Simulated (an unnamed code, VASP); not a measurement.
# TiTe2: VASP beside the unnamed code, part 2 of 2

Wanted: the spread between two codes on one cell, functional and k mesh. Of the first pair: The structure shown is the start of the unnamed-code relaxation below; VASP solves that cell, so the two are compared at the walk's first step.

VASP 6.6.1 and the unnamed code.

So far. Step 4 (Side by side): The forces differ by 15 meV/Å r.m.s., which is 5.5 % of the r.m.s. force of 0.271 eV/Å (both taken over all components). Where the cell holds vacuum, a pressure given here is an average over it and none of the material. Step 6 (unnamed code: relaxation, LDA): This is the run of step 2 again, met here at its other cell.

## 7. VASP: single point, LDA, relaxed cell, pair 2

Level of this step: LDA, no spin polarisation; plane waves and PAW (Ti_sv, Te) (VASP).

The same cell, functional (in two slightly different forms), mesh and smearing now go to VASP, with its own data sets.

File INCAR:

```
SYSTEM = TiTe2
PREC = Accurate
ENCUT = 400
EDIFF = 1E-06
NELM = 120
ISMEAR = 0
SIGMA = 0.1
LREAL = .FALSE.
ALGO = Normal
GGA = PW92
NBANDS = 18
LASPH = .TRUE.
LORBIT = 11
LWAVE = .FALSE.
LCHARG = .FALSE.
ISIF = 2
LDIPOL = .TRUE.
IDIPOL = 3
DIPOL = 0.5 0.5 0.323
LVHAR = .TRUE.
GGA_COMPAT = .FALSE.
NELMDL = -8
KPAR = 2
```

File POSCAR:

```
TiTe2
1.0
    3.6274443027      0.0000000000      0.0000000000
   -1.8137221514      3.1414589170      0.0000000000
    0.0000000000      0.0000000000     31.0000000000
Ti Te
1 2
Direct
    0.3333333333      0.6666666667      0.3225806452
    0.6666666666      0.3333333334      0.3797653124
    0.6666666666      0.3333333334      0.2653959779
```

File KPOINTS:

```
Automatic mesh
0
Gamma
6 6 1
0 0 0
```

Potentials, in the order of the species: Ti_sv and Te (LDA family, release 64).

Launch:

```sh
$ mpirun -np 2 vasp_std
```

Numbers of over 12 decimals in the logs are rounded to 6 here.

Output:

```text
[banner, memory and clock lines left out]
running    2 mpi-ranks, on    1 nodes
[...]
[... a notice as in an earlier step ...]

 LDA part: xc-table for (Slater(with rela. corr.)+PW92), standard interpolation
 POSCAR, INCAR and KPOINTS ok, starting setup
[...]
entering main loop
       N       E                     dE             d eps       ncg     rms          rms(c)
DAV:   1     0.136691406467E+03    0.13669E+03   -0.93132E+03   316   0.799E+02
DAV:   2    -0.125571026012E+01   -0.13795E+03   -0.13593E+03   346   0.213E+02
DAV:   3    -0.187293704735E+02   -0.17474E+02   -0.17307E+02   448   0.671E+01
DAV:   4    -0.196843894485E+02   -0.95502E+00   -0.95029E+00   342   0.150E+01
[...]
DAV:  24    -0.176943586054E+02   -0.17117E-05   -0.56300E-08   152   0.210E-03    0.219E-03
DAV:  25    -0.176943635359E+02   -0.49305E-05   -0.41583E-07   212   0.364E-03    0.122E-03
DAV:  26    -0.176943637536E+02   -0.21767E-06   -0.20672E-08   148   0.120E-03
   1 F= -.17694364E+02 E0= -.17689186E+02  d E =-.103552E-01
```

From OUTCAR (step 7):

```text
  Total       -0.0138116     -0.0138116      0.0644628      0.0000000     -0.0000000      0.0000000
  in kB       -0.0626411     -0.0626411      0.2923655      0.0000000     -0.0000000      0.0000000
  external PRESSURE =       0.0556944 kB  Pullay stress =       0.0000000 kB

 POSITION                                       TOTAL-FORCE (eV/Angst)
 -----------------------------------------------------------------------------------
     -0.00000      2.09431     10.00000         0.000000     -0.000000      0.000000
      1.81372      1.04715     11.77272        -0.000000     -0.000000      0.037346
      1.81372      1.04715      8.22728        -0.000000      0.000000     -0.037346
 -----------------------------------------------------------------------------------
    total drift:                                0.000001     -0.000000      0.000105

  FREE ENERGIE OF THE ION-ELECTRON SYSTEM (eV)
  ---------------------------------------------------
  free  energy   TOTEN  =       -17.6943637536 eV

  energy  without entropy=      -17.6840085352  energy(sigma->0) =      -17.68918614

[... 1 part as in an earlier step ...]

[... 2 further parts left out ...]
[key lines of the parts left out:]
E-fermi :  -2.7932
```

The run ends at a pressure of 0.01 GPa, with forces up to 0.037 eV/Å.

## 8. Differences

What differs besides the data sets and the points named for the pairs above, as far as they apply: the data sets hold 44 valence electrons in the unnamed code (on its default PAW (the set named soft_2) files) and 24 in VASP. Total energies have different zeros and are not compared.

The largest component of a force difference here is 36 meV/Å. Where the cell holds vacuum, a pressure given here is an average over it and none of the material.

## 9. VASP: zone-centre phonons, LDA

Second derivatives magnify differences that forces hide, and they need a tight electronic threshold.

Changes to INCAR since step 7:

```diff
@@ -2,7 +2,7 @@
 PREC = Accurate
-ENCUT = 400
-EDIFF = 1E-06
+ENCUT = 500
+EDIFF = 1E-08
 NELM = 120
-ISMEAR = 0
-SIGMA = 0.1
+ISMEAR = 1
+SIGMA = 0.15
 LREAL = .FALSE.
@@ -20,2 +20,3 @@
 LVHAR = .TRUE.
+IBRION = 8
 GGA_COMPAT = .FALSE.
```

File POSCAR:

```
TiTe2
1.0
    3.6083783225      0.0000000000      0.0000000000
   -1.8041891613      3.1249472937      0.0000000000
    0.0000000000      0.0000000000     31.0000000000
Ti Te
1 2
Direct
    0.3333333333      0.6666666667      0.3225806452
    0.6666666666      0.3333333334      0.3800757934
    0.6666666666      0.3333333334      0.2650854971
```

File KPOINTS:

```
Automatic mesh
0
Gamma
15 15 1
0 0 0
```

Launch:

```sh
$ mpirun -np 2 vasp_std
```

Output:

```text
[... set-up lines as in an earlier step ...]
 entering main loop
       N       E                     dE             d eps       ncg     rms          rms(c)
DAV:   1     0.154193936251E+03    0.15419E+03   -0.10096E+04  1188   0.951E+02
DAV:   2     0.102113589330E+00   -0.15409E+03   -0.15162E+03  1314   0.224E+02
DAV:   3    -0.185151305021E+02   -0.18617E+02   -0.18471E+02  1748   0.727E+01
DAV:   4    -0.196277823417E+02   -0.11127E+01   -0.11076E+01  1340   0.171E+01
[...]
DAV:  29    -0.177212980876E+02   -0.11740E-06   -0.37242E-10   846   0.195E-04    0.118E-04
DAV:  30    -0.177212981180E+02   -0.30445E-07    0.59799E-10   638   0.803E-05    0.440E-05
DAV:  31    -0.177212981250E+02   -0.70049E-08    0.74232E-10   566   0.395E-05
   1 F= -.17721298E+02 E0= -.17721439E+02  d E =0.421657E-03
 Linear response reoptimize wavefunctions to high precision
DAV:   1    -0.177212981283E+02   -0.32442E-08    0.79871E-10   680   0.243E-05
DAV:   2    -0.177212981283E+02   -0.32742E-10    0.81223E-10   560   0.103E-05
 Linear response DOF=           4
 Linear response progress:
[...]
RMM:  12    -0.411563330881E-01   -0.21697E-07    0.26228E-07 11040   0.258E-04    0.131E-05
RMM:  13    -0.411563271686E-01    0.59195E-08   -0.10106E-07 11039   0.139E-04    0.719E-06
RMM:  14    -0.411563308180E-01   -0.36494E-08    0.45115E-08 11050   0.745E-05    0.169E-06
 first order change of Fermi-energy  -0.20583E-05
 force on displaced ion       2 direction 1 :  -1.355  -0.005   0.003
 Linear response progress:
  Degree of freedom:   4/  4
       N       E                     dE             d eps       ncg     rms          rms(c)
RMM:   1    -0.117676615546E+00   -0.11768E+00   -0.89766E-02  2092   0.237E+00
RMM:   2    -0.859336872586E-01    0.31743E-01   -0.21327E-02  2047   0.598E-01    0.290E-01
RMM:   3    -0.825008258060E-01    0.34329E-02   -0.20764E-02  2041   0.514E-01    0.226E-01
RMM:   4    -0.789498888919E-01    0.35509E-02   -0.29121E-03  1837   0.300E-01    0.751E-02
[...]
RMM:  21    -0.792826239288E-01    0.28012E-07   -0.58042E-08  2428   0.353E-05    0.485E-06
RMM:  22    -0.792825894600E-01    0.34469E-07   -0.49444E-09  2368   0.240E-05    0.479E-06
RMM:  23    -0.792825900539E-01   -0.59390E-09   -0.86021E-09  2280   0.172E-05    0.402E-06
 first order change of Fermi-energy   0.79629E+00
 force on displaced ion       2 direction 3 :   0.000  -0.000  -3.742
 Linear response finished
```

From OUTCAR (step 9):

```text
  Total        0.0355114      0.0355114      0.1106770     -0.0000000      0.0000000      0.0000000
  in kB        0.1627653      0.1627653      0.5072842     -0.0000000      0.0000000      0.0000000
  external PRESSURE =       0.2776049 kB  Pullay stress =       0.0000000 kB

 POSITION                                       TOTAL-FORCE (eV/Angst)
 -----------------------------------------------------------------------------------
     -0.00000      2.08330     10.00000         0.000000     -0.000000      0.000000
      1.80419      1.04165     11.78235        -0.000000      0.000000      0.034458
      1.80419      1.04165      8.21765        -0.000000      0.000000     -0.034458
 -----------------------------------------------------------------------------------
    total drift:                                0.000001     -0.000000     -0.000043

[... 2 further parts left out ...]
```

Energies printed during the response cycles are not total energies of the cell.

## 10. The unnamed code: zone-centre phonons, LDA

The same cell, functional (in two slightly different forms), mesh and smearing now go to the unnamed code, which takes its cutoff from its data sets.

The cell is taken from a series of runs on this material, whose earlier steps may have relaxed, scaled, displaced or heated it; both programs get it as it stands.

File input.yaml:

```yaml
crystal:
  lattice:
    - [3.6083783225, 0.0, 0.0]
    - [-1.8041891613, 3.1249472937, 0.0]
    - [0.0, 0.0, 31.0]
  atoms:
    - { symbol: Ti, position: [0.3333333333, 0.6666666667, 0.3225806452] }
    - { symbol: Te, position: [0.6666666667, 0.3333333333, 0.3800757933] }
    - { symbol: Te, position: [0.6666666667, 0.3333333333, 0.265085497] }
  periodic: [true, true, false]
kpoints:
  mp_grid: { grid: [15, 15, 1] }
hamiltonian:
  xc: lda
scf:
  occupations: { method: methfessel_paxton, width: 0.15 }
output:
  eigenvalues: true
phonons:
  method: dfpt
```

Launch:

```sh
$ dft run input.yaml --threads 8 --pin off --max-ram 14336MiB --backend cpu --events-out ev --progress --plain --runs-dir out
```

Output:

```text
[...]
ASR residual: 7.175e-5 → 0.000e0 eV/Å²; symmetrization residual: 3.948e-5 eV/Å²
  The last average, over the group as it would stand without the narrowing to the FFT grids, took up to 8.565e-6 eV/Å² of the zone centre's force constants
  ASR residual per site (eV/Å²): 6.99e-5 7.18e-5 5.55e-5
  Γ frequencies (cm⁻¹): 0.00 0.00 0.00 64.46 64.46 100.39 100.39 150.52 259.67
  non-analytic LO–TO correction: not included (Born effective charges unavailable; polar crystals: no LO–TO splitting at Γ)
[key lines of the parts left out:]
SCF converged after 11 iterations
Free energy (F): -16106.290715 eV
Fermi energy:    -5.384844 eV
```

Wall time 89 s (8 threads of Arm Neoverse V1, shared host).

## 11. Side by side

What differs besides the data sets and the points named for the pairs above, as far as they apply: the data sets hold 44 valence electrons in the unnamed code (on its default PAW (the set named soft_2) files) and 24 in VASP; the cutoff is 420 eV in the unnamed code and 500 eV in VASP. Total energies have different zeros and are not compared.

Compared:

```csv
quantity,unnamed code,VASP,difference
frequency 9 of the sorted lists (cm⁻¹),259.7,392.6,-132.9
```

That frequency is where the two lists differ most. Here are all the zone-centre modes by rising frequency (cm⁻¹; imaginary ones negative). Three are rigid translations and should lie at zero:

```csv
program,modes
unnamed code,"0.0, 0.0, 0.0, 64.5, 64.5, 100.4, 100.4, 150.5, 259.7"
VASP,"-103.1, -0.4, -0.4, 64.6, 64.6, 101.7, 101.7, 151.0, 392.6"
```

Not compared: the zone-centre modes one by one (VASP has an acoustic mode far from zero). Where the cell holds vacuum, a pressure given here is an average over it and none of the material.

## 12. Summary of results

```
r.m.s. force difference (single point, LDA, start cell, pair 1)          : 5.5 % of the r.m.s. force
r.m.s. force difference (single point, LDA, relaxed cell, pair 2)        : 17 meV/Å
difference in frequency 9 of the sorted lists (zone-centre phonons, LDA) : -133 cm⁻¹
```

The r.m.s. force difference is 5.5 % of the r.m.s. force (single point, LDA, start cell, pair 1), beyond the 3 % picked in this series as the mark of a large difference. The data sets hold unlike numbers of valence electrons (44 in the unnamed code and 24 in VASP), so part of the differences may come from the potentials. Single point, LDA, start cell, pair 1, VASP with the data sets Ti and Te_sv_GW and a cutoff of 520 eV: r.m.s. force difference goes from 15 to 19 meV/Å. What causes the difference of the single point, LDA, relaxed cell, pair 2 pair stays open here. What causes the difference of the zone-centre phonons, LDA pair stays open here. 3 further pairs of this series are not shown here. How closely two codes agree says nothing of how well the functional describes the real material.

## Correction: the dipole correction in a response run

The input of VASP's phonon run in step 9 combines linear response (IBRION = 8) with the dipole correction (LDIPOL). VASP doesn't warn of that, but in this version the combination can spoil the modes that move atoms along the normal. The modes show it: a free slab can be moved in any direction at no cost, so three of them must be zero, yet only two lie within 10 cm⁻¹ of zero.

The rerun leaves the dipole correction out. Changes to INCAR:

```diff
-LDIPOL = .TRUE.
-IDIPOL = 3
-DIPOL = 0.5 0.5 0.323
-LVHAR = .TRUE.
-KPAR = 2
+KPAR = 8
```

KPAR shares the k points among the ranks. The runs side by side:

| run | LDIPOL |
| --- | --- |
| first run | on |
| rerun | off |
| finite displacements | on |

The modes in cm⁻¹, with imaginary ones negative and each column sorted, so that a row need not be the same vibration throughout:

| no. | first run | rerun | finite displacements | unnamed code, unchanged |
| --- | --- | --- | --- | --- |
| 1 | -103.1 | -0.3 | -0.8 | 0.0 |
| 2 | -0.4 | -0.3 | -0.8 | 0.0 |
| 3 | -0.4 | 0.0 | -0.1 | 0.0 |
| 4 | 64.6 | 64.6 | 64.5 | 64.5 |
| 5 | 64.6 | 64.6 | 64.5 | 64.5 |
| 6 | 101.7 | 101.5 | 102.7 | 100.4 |
| 7 | 101.7 | 101.5 | 102.7 | 100.4 |
| 8 | 151.0 | 151.0 | 150.9 | 150.5 |
| 9 | 392.6 | 259.9 | 259.8 | 259.7 |

Finite displacements (IBRION = 6) are an independent check, and do work with the dipole correction. Row by row, the rerun and that check differ by at most 1.3 cm⁻¹. The first run was on 2 MPI ranks of Intel Xeon 6975P-C (Granite Rapids), shared host. The new runs used another build of VASP 6.6.1, on 8 MPI ranks of AMD EPYC (Zen 4) in a virtual machine, shared host.

Row by row, the first run and the rerun differ most at no. 1 (-103.1 against -0.3 cm⁻¹) and no. 9 (392.6 against 259.9 cm⁻¹). Row by row, the rerun and the unnamed code differ by at most 1.1 cm⁻¹. The new values replace the first ones. The other numbers above are still those of the first settings.

[Lines on the potential files, build, host, timing and source positions are cut from VASP's logs without a mark.]

[Logs are printed without paths, hosts, clocks, repeated set-up lines and the standing remarks that a program may print on its own settings, such as how far it seeks lower states.]

[Hosts, paths, dates, database ids (printed as entryN), source tags and the programs' standing remarks are cut or masked in the printed files.]

[VASP runs that did not converge can be left out without a line of their own.]
